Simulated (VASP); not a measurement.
# The defect H_F in BaF2 (Fm-3m), part 3 of 11

Aim: the formation energy and local structure of the defect H_F in BaF2 (Fm-3m). The start is a computed cell from the Materials Project.

VASP 6.6.1, plane waves and PAW; the level of theory is named at each step.

So far. Step 2 (The host at zero pressure): The run ended after 3 ionic steps, 0.006 eV below its first step, once forces and stress met EDIFFG = -0.02. The relaxed cell has a = 6.179 Å (conventional setting).

## (3) Screening in the host (continued)

Level of this step: PBEsol; plane waves and PAW (Ba_sv, F) (VASP).

OUTCAR, selected parts (step 3):

```text
  LATTYP: Found a face centered cubic cell.
 ALAT       =     6.1787011194

The static configuration has the point symmetry O_h .

 Found     16 irreducible k-points:

   k-points           NKPTS =     16   k-points in BZ     NKDIM =     16   number of bands    NBANDS=     18

   dimension x,y,z NGX =    28 NGY =   28 NGZ =   28
   dimension x,y,z NGXF=    56 NGYF=   56 NGZF=   56

   ENCUT  =  400.0 eV  29.40 Ry    5.42 a.u.   7.12  7.12  7.12*2*pi/ulx,y,z

   NELECT =      24.0000    total number of electrons

  Total       -2.2957348     -2.2957348     -2.2957348     -0.0000000      0.0000000     -0.0000000
  in kB      -62.3735873    -62.3735873    -62.3735873     -0.0000000      0.0000000     -0.0000000
  external PRESSURE =     -62.3735873 kB  Pullay stress =       0.0000000 kB

  energy-cutoff  :      400.00
  volume of cell :       58.97
      direct lattice vectors                 reciprocal lattice vectors
     0.000000000  3.089350560  3.089350560    -0.161846314  0.161846314  0.161846314
     3.089350560  0.000000000  3.089350560     0.161846314 -0.161846314  0.161846314
     3.089350560  3.089350560  0.000000000     0.161846314  0.161846314 -0.161846314

 POSITION                                       TOTAL-FORCE (eV/Angst)
 -----------------------------------------------------------------------------------
      0.00000      0.00000      0.00000         0.000000      0.000000      0.000000
      1.54468      1.54468      1.54468         0.000000      0.000000     -0.000000
      4.63403      4.63403      4.63403        -0.000000     -0.000000      0.000000
 -----------------------------------------------------------------------------------
    total drift:                                0.000000      0.000000      0.000000

 MACROSCOPIC STATIC DIELECTRIC TENSOR (including local field effects in DFT)
 ------------------------------------------------------
           2.379665    -0.000000     0.000000
           0.000000     2.379665     0.000000
           0.000000     0.000000     2.379665
 ------------------------------------------------------

 PIEZOELECTRIC TENSOR (including local field effects)  for field in x, y, z        (C/m^2)
          XX          YY          ZZ          XY          YZ          ZX
  --------------------------------------------------------------------------------
  x     0.00000     0.00000     0.00000     0.00000     0.00000     0.00000
  y     0.00000     0.00000     0.00000     0.00000     0.00000     0.00000
  z     0.00000     0.00000     0.00000     0.00000     0.00000     0.00000

 BORN EFFECTIVE CHARGES (including local field effects) (in |e|, cummulative output)
 ---------------------------------------------------------------------------------
 ion    1
    1     2.57785     0.00000     0.00000
    2     0.00000     2.57785     0.00000
    3     0.00000     0.00000     2.57785
 ion    2
    1    -1.28893     0.00000     0.00000
    2     0.00000    -1.28893     0.00000
    3     0.00000     0.00000    -1.28893
 ion    3
    1    -1.28893     0.00000     0.00000
    2     0.00000    -1.28893     0.00000
    3     0.00000     0.00000    -1.28893

 Eigenvectors and eigenvalues of the dynamical matrix
 ----------------------------------------------------

   1 f  =    7.353407 THz    46.202817 2PiTHz  245.283247 cm-1    30.411233 meV
             X         Y         Z           dx          dy          dz
      0.000000  0.000000  0.000000    -0.000000   -0.000000   -0.000000
      1.544675  1.544675  1.544675     0.663863    0.243488   -0.000000
      4.634026  4.634026  4.634026    -0.663863   -0.243488    0.000000

   2 f  =    7.353407 THz    46.202817 2PiTHz  245.283247 cm-1    30.411233 meV
             X         Y         Z           dx          dy          dz
      0.000000  0.000000  0.000000     0.000000    0.000000    0.000000
      1.544675  1.544675  1.544675    -0.243488    0.663863   -0.000000
      4.634026  4.634026  4.634026     0.243488   -0.663863    0.000000

   3 f  =    7.353407 THz    46.202817 2PiTHz  245.283247 cm-1    30.411233 meV
             X         Y         Z           dx          dy          dz
      0.000000  0.000000  0.000000     0.000000    0.000000   -0.000000
      1.544675  1.544675  1.544675     0.000000    0.000000    0.707107
      4.634026  4.634026  4.634026     0.000000   -0.000000   -0.707107

   4 f  =    5.592765 THz    35.140378 2PiTHz  186.554555 cm-1    23.129807 meV
             X         Y         Z           dx          dy          dz
      0.000000  0.000000  0.000000     0.317694    0.336900    0.000000
      1.544675  1.544675  1.544675    -0.429974   -0.455968   -0.000000
      4.634026  4.634026  4.634026    -0.429974   -0.455968    0.000000

   5 f  =    5.592765 THz    35.140378 2PiTHz  186.554555 cm-1    23.129807 meV
             X         Y         Z           dx          dy          dz
      0.000000  0.000000  0.000000     0.000000    0.000000    0.463068
      1.544675  1.544675  1.544675     0.000000    0.000000   -0.626725
      4.634026  4.634026  4.634026     0.000000    0.000000   -0.626725

   6 f  =    5.592765 THz    35.140378 2PiTHz  186.554555 cm-1    23.129807 meV
             X         Y         Z           dx          dy          dz
      0.000000  0.000000  0.000000     0.336900   -0.317694   -0.000000
      1.544675  1.544675  1.544675    -0.455968    0.429974    0.000000
      4.634026  4.634026  4.634026    -0.455968    0.429974    0.000000

   7 f/i=    0.015562 THz     0.097779 2PiTHz    0.519091 cm-1     0.064359 meV
             X         Y         Z           dx          dy          dz
      0.000000  0.000000  0.000000     0.566579   -0.681584    0.000000
      1.544675  1.544675  1.544675     0.209314   -0.251801   -0.000000
      4.634026  4.634026  4.634026     0.209314   -0.251801    0.000000

   8 f/i=    0.015562 THz     0.097779 2PiTHz    0.519091 cm-1     0.064359 meV
             X         Y         Z           dx          dy          dz
      0.000000  0.000000  0.000000     0.681584    0.566579   -0.000000
      1.544675  1.544675  1.544675     0.251801    0.209314   -0.000000
      4.634026  4.634026  4.634026     0.251801    0.209314    0.000000

   9 f/i=    0.015562 THz     0.097779 2PiTHz    0.519091 cm-1     0.064359 meV
             X         Y         Z           dx          dy          dz
      0.000000  0.000000  0.000000     0.000000    0.000000   -0.886323
      1.544675  1.544675  1.544675     0.000000    0.000000   -0.327438
      4.634026  4.634026  4.634026     0.000000   -0.000000   -0.327438

 MACROSCOPIC STATIC DIELECTRIC TENSOR IONIC CONTRIBUTION
 ------------------------------------------------------
           5.386243    -0.000000    -0.000000
          -0.000000     5.386243    -0.000000
          -0.000000    -0.000000     5.386243
 ------------------------------------------------------

 ELASTIC MODULI CONTR FROM IONIC RELAXATION (kBar)
 Direction    XX          YY          ZZ          XY          YZ          ZX
 --------------------------------------------------------------------------------
 XX          -0.0000      0.0000      0.0000     -0.0000      0.0000     -0.0000
 YY           0.0000     -0.0000     -0.0000     -0.0000     -0.0000      0.0000
 ZZ           0.0000     -0.0000     -0.0000      0.0000     -0.0000     -0.0000
 XY          -0.0000     -0.0000      0.0000   -112.6971      0.0000      0.0000
 YZ           0.0000     -0.0000     -0.0000      0.0000   -112.6971     -0.0000
 ZX          -0.0000      0.0000     -0.0000      0.0000     -0.0000   -112.6971
 --------------------------------------------------------------------------------

 PIEZOELECTRIC TENSOR IONIC CONTR  for field in x, y, z        (C/m^2)
          XX          YY          ZZ          XY          YZ          ZX
  --------------------------------------------------------------------------------
  x     0.00000    -0.00000    -0.00000    -0.00000    -0.00000    -0.00000
  y     0.00000    -0.00000    -0.00000     0.00000    -0.00000    -0.00000
  z    -0.00000    -0.00000     0.00000    -0.00000     0.00000     0.00000

[... 1 part as in an earlier step ...]

[... 3 further parts left out ...]
```

CONTCAR:

```
BaF2
   1.00000000000000
     0.0000000000000000    3.0893505597000002    3.0893505597000002
     3.0893505597000002    0.0000000000000000    3.0893505597000002
     3.0893505597000002    3.0893505597000002    0.0000000000000000
  Ba              F
     1     2
Direct
     0.0000000000000000    0.0000000000000000    0.0000000000000000
     0.2500000000000000    0.2500000000000000    0.2500000000000000
     0.7500000000000000    0.7500000000000000    0.7500000000000000
```

Energies printed during the response cycles are not total energies of the cell.

This step gave:

```yaml
pressure_of_the_cell: -6.237 GPa
largest_force_of_the_cell: 0 eV/Å
fermi_energy: -1.896 eV
gap_on_the_k_mesh: 6.707 eV
least_direct_gap_on_the_k_mesh: 6.775 eV
```

Electronic dielectric tensor with local fields:

```
2.38 0.00 0.00
0.00 2.38 0.00
0.00 0.00 2.38
```

Ionic part of the static dielectric tensor:

```
5.39 0.00 0.00
0.00 5.39 0.00
0.00 0.00 5.39
```

Born effective charge (e), principal values of the symmetric part by kind of site:

| atom | atoms with these values | low | middle | high | mean |
| --- | --- | --- | --- | --- | --- |
| Ba1 | 1 | 2.58 | 2.58 | 2.58 | 2.58 |
| F2 | 2 | -1.29 | -1.29 | -1.29 | -1.29 |

In full for F2:

```
-1.29  0.00  0.00
 0.00 -1.29  0.00
 0.00  0.00 -1.29
```

Lines of the infrared spectrum (strongest = 100):

| position (cm⁻¹) | lines merged | squared mode dipole, relative |
| --- | --- | --- |
| 187 | 3 | 100 |
| 245 | 3 | 0.0 |

The electrons screen with a mean of 2.38 and the ions add 5.39; the sum enters the correction.

Measured cost of this study's runs, whether or not they are used above (VASP), all on 4 MPI ranks of Intel Xeon Platinum 8488C (Sapphire Rapids), shared host:

| run | level | formula | atoms | charge | k-mesh | cutoff | wall time |
| --- | --- | --- | --- | --- | --- | --- | --- |
| cell relaxation | PBEsol | BaF2 | 3 | 0 | 5×5×5 | 520 eV | 20 s |
| DFPT phonons and dielectric response | PBEsol | BaF2 | 3 | 0 | 6×6×6 | 400 eV | 2 min |
| SCF | PBEsol | BaF2 | 54 | 0 | 2×1×1 | 400 eV | 3.5 min |
| relaxation of atoms | PBEsol | F | 2 | 0 | 1×1×1 | 400 eV | 15 s |
| relaxation of atoms | PBEsol | H | 2 | 0 | 1×1×1 | 400 eV | 13 s |
| cell relaxation | PBEsol | Ba | 1 | 0 | 8×8×8 | 400 eV | 15 s |
| relaxation of atoms | PBEsol | Ba18HF35 | 54 | 0 | 2×1×1 | 400 eV | 14 min |
| partial density | PBEsol | Ba18HF35 | 54 | 0 | 2×1×1 | 400 eV | 7.4 s |
| relaxation of atoms | PBEsol, spin-polarised | Ba18HF35 | 54 | -1 | 2×1×1 | 400 eV | 22 min |
| partial density | PBEsol, spin-polarised | Ba18HF35 | 54 | -1 | 2×1×1 | 400 eV | 13 s |

[end of part 3 of 11]

[Lines on the potential files, build, host, timing and source positions are cut from VASP's logs without a mark.]

[Logs are printed without paths, hosts, clocks, repeated set-up lines and the standing remarks that a program may print on its own settings, such as how far it seeks lower states.]

[Hosts, paths, dates, database ids (printed as entryN), source tags and the programs' standing remarks are cut or masked in the printed files.]

[In band tables of VASP the shares of atoms and orbitals are scaled to a sum of 1 inside the atoms' spheres.]

[Runs that stopped without an error message from VASP are left out.]
